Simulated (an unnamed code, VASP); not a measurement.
# SnS2 in two plane-wave programs, part 2 of 2

Wanted: the spread between two codes on one cell, functional and k mesh. Of the first pair: The structure shown is the start of the unnamed-code relaxation below; VASP solves that cell, so the two are compared at the walk's first step.

VASP 6.6.1 and the unnamed code.

So far. Step 6 (VASP: single point, PBE, relaxed cell, pair 2): The run ends at a pressure of -0.02 GPa, with forces up to 0.0074 eV/Å.

**7. Comparison**

Compared:

| quantity | unnamed code | VASP | difference |
| --- | --- | --- | --- |
| gap on the k mesh (eV) | 0.781 | 0.779 | +0.001 |

The largest component of a force difference here is 9 meV/Å. A gap on the mesh is an upper bound, since the band edges may lie between its points. Where the cell holds vacuum, a pressure given here is an average over it and none of the material.

**8. The unnamed code: relaxation, PBE**

This run makes the geometry at which the two programs are then compared.

The structure compared here is the end of the unnamed-code relaxation.

File input.yaml:

```yaml
crystal:
  lattice:
    - [3.6161360097, 0.0, 0.0]
    - [-1.8080680049, 3.1316656479, 0.0]
    - [0.0, 0.0, 30.0]
  atoms:
    - { symbol: Sn, position: [0.3333333333, 0.6666666667, 0.3333333333] }
    - { symbol: S, position: [0.6666666667, 0.3333333333, 0.3871853485] }
    - { symbol: S, position: [0.6666666667, 0.3333333333, 0.2794813181] }
  periodic: [true, true, false]
kpoints:
  mp_grid: { grid: [9, 9, 1] }
hamiltonian:
  xc: pbe
  pseudopotentials: { kind: paw, paw: { folder: soft_1 } }
scf:
  occupations: { method: gaussian, width: 0.02 }
output:
  forces: true
  stress: true
  eigenvalues: true
  write_density: true
  write_potential: true
  elf: true
  volumetric_format: npy
relax:
  adjacent_minimum: "off"
  f_tol: 0.005
  max_steps: 80
  cell: { stress_2d_tol: 0.02 }
```

Run with:

```console
$ dft run input.yaml --threads 4 --pin off --max-ram 16384MiB --backend cpu --events-out ev --progress --plain --runs-dir out
```

Some long numbers in the logs are rounded to 6 decimals here.

The log of the run:

```text
[...]
Crystal: 3 atoms, lattice volume = 339.736 Å³
Basis set: ecut = 420 eV, 6569 PW (Γ), exchange–correlation on 50×50×432 points (8 copies of the dense FFT grid, shifted against one another)
Bands: 17, of which v1, the nominal top of the filled ones, is band 13 counted from 1 (12 counted from 0)
Symmetry: 12 space group operations
[...]
k-points: 12 of 81 (time reversal used)
[...]
--- Relaxed structure (3 steps of the walk, 2 accepted, 1 SCFs on fresh bases) ---
[...]
cell:  # Å, volume = 339.5400 Å³
    - [3.615093, 2.885913993813476e-11, 0]
    - [-1.807547, 3.130763, 0]
    - [0, 0, 30.0]
  atoms:
    - { symbol: Sn, position: [0.333333, 0.666667, 0.333333] }
    - { symbol: S, position: [0.666667, 0.333333, 0.387189] }
    - { symbol: S, position: [0.666667, 0.333333, 0.279478] }
[key lines of the parts left out:]
SCF converged after 11 iterations
Free energy (F): -7828.700766 eV
Fermi energy:    -6.001108 eV
P = ½ c Tr σ = -0.0130 N/m
```

Wall time 12 s (4 threads of Arm Neoverse V1, shared host); peak memory 0.58 GiB.

**9. VASP: single point, PBE, relaxed cell, pair 3**

The same cell, functional, mesh and smearing now go to VASP, with its own data sets.

File INCAR:

```
SYSTEM = SnS2
PREC = Accurate
ENCUT = 400
EDIFF = 1E-06
NELM = 120
ISMEAR = 0
SIGMA = 0.02
LREAL = .FALSE.
ALGO = Normal
GGA = PE
NBANDS = 19
LORBIT = 11
LWAVE = .FALSE.
LCHARG = .FALSE.
ISIF = 2
LDIPOL = .TRUE.
IDIPOL = 3
DIPOL = 0.5 0.5 0.333
LVHAR = .TRUE.
LASPH = .TRUE.
GGA_COMPAT = .FALSE.
EFERMI = MIDGAP
NELMDL = -8
KPAR = 2
```

File POSCAR:

```
SnS2
1.0
    3.6150934786      0.0000000000      0.0000000000
   -1.8075467393      3.1307627895      0.0000000000
    0.0000000000      0.0000000000     30.0000000000
Sn S
1 2
Direct
    0.3333333333      0.6666666667      0.3333333333
    0.6666666667      0.3333333333      0.3871887067
    0.6666666667      0.3333333333      0.2794779600
```

File KPOINTS:

```
Automatic mesh
0
Gamma
9 9 1
0 0 0
```

PAW data sets: Sn_d and S (PBE family, release 64).

Run with:

```console
$ mpirun -np 2 vasp_std
```

The log of the run:

```text
[... set-up lines as in an earlier step ...]
 entering main loop
       N       E                     dE             d eps       ncg     rms          rms(c)
DAV:   1     0.171397181575E+03    0.17140E+03   -0.95763E+03   552   0.859E+02
DAV:   2     0.772227414683E+01   -0.16367E+03   -0.15946E+03   645   0.217E+02
DAV:   3    -0.122885644598E+02   -0.20011E+02   -0.19944E+02   535   0.887E+01
DAV:   4    -0.129846118193E+02   -0.69605E+00   -0.69518E+00   698   0.201E+01
[...]
DAV:  21    -0.123559779022E+02   -0.45827E-05   -0.88373E-08   479   0.158E-03    0.179E-03
DAV:  22    -0.123559789504E+02   -0.10481E-05   -0.30241E-08   419   0.119E-03    0.130E-04
DAV:  23    -0.123559791989E+02   -0.24851E-06   -0.48211E-09   379   0.701E-04
   1 F= -.12355979E+02 E0= -.12355979E+02  d E =0.000000E+00
```

OUTCAR, selected parts (step 9):

```text
  Total       -0.0498532     -0.0498532     -0.0507521      0.0000000      0.0000000      0.0000000
  in kB       -0.2352407     -0.2352407     -0.2394824      0.0000000      0.0000000      0.0000000
  external PRESSURE =      -0.2366546 kB  Pullay stress =       0.0000000 kB

 POSITION                                       TOTAL-FORCE (eV/Angst)
 -----------------------------------------------------------------------------------
     -0.00000      2.08718     10.00000         0.000000      0.000000      0.000000
      1.80755      1.04359     11.61566        -0.000000     -0.000000     -0.007660
      1.80755      1.04359      8.38434        -0.000000     -0.000000      0.007660
 -----------------------------------------------------------------------------------
    total drift:                               -0.000000     -0.000000     -0.000146

  FREE ENERGIE OF THE ION-ELECTRON SYSTEM (eV)
  ---------------------------------------------------
  free  energy   TOTEN  =       -12.3559791989 eV

  energy  without entropy=      -12.3559791989  energy(sigma->0) =      -12.35597920

[... 3 further parts left out ...]
[key lines of the parts left out:]
E-fermi :  -3.6901
```

The run ends at a pressure of -0.02 GPa, with forces up to 0.0077 eV/Å.

**10. Differences**

What differs besides the data sets and the points named for the pairs above, as far as they apply: the cutoff is 420 eV in the unnamed code and 400 eV in VASP. Total energies have different zeros and are not compared.

The two programs side by side:

| quantity | unnamed code | VASP | difference |
| --- | --- | --- | --- |
| gap on the k mesh (eV) | 0.854 | 0.852 | +0.001 |

The largest component of a force difference here is 9 meV/Å. A gap on the mesh is an upper bound, since the band edges may lie between its points. Where the cell holds vacuum, a pressure given here is an average over it and none of the material.

**11. Summary of results**

```json
{"r.m.s. force difference (single point, PBE, start cell, pair 1)": "1.0 % of the r.m.s. force", "difference in gap on the k mesh (single point, PBE, relaxed cell, pair 2)": "0.0014 eV", "difference in gap on the k mesh (single point, PBE, relaxed cell, pair 3)": "0.0013 eV"}
```

The r.m.s. force difference is 1.0 % of the r.m.s. force (single point, PBE, start cell, pair 1), within the 3 % picked in this series as the mark of a large difference. 2 further pairs of this series are not shown here. How closely two codes agree says nothing of how well the functional describes the real material.

[Lines on the potential files, build, host, timing and source positions are cut from VASP's logs without a mark.]

[Logs are printed without paths, hosts, clocks, repeated set-up lines and the standing remarks that a program may print on its own settings, such as how far it seeks lower states.]

[Hosts, paths, dates, database ids (printed as entryN), source tags and the programs' standing remarks are cut or masked in the printed files.]

[VASP runs that did not converge can be left out without a line of their own.]
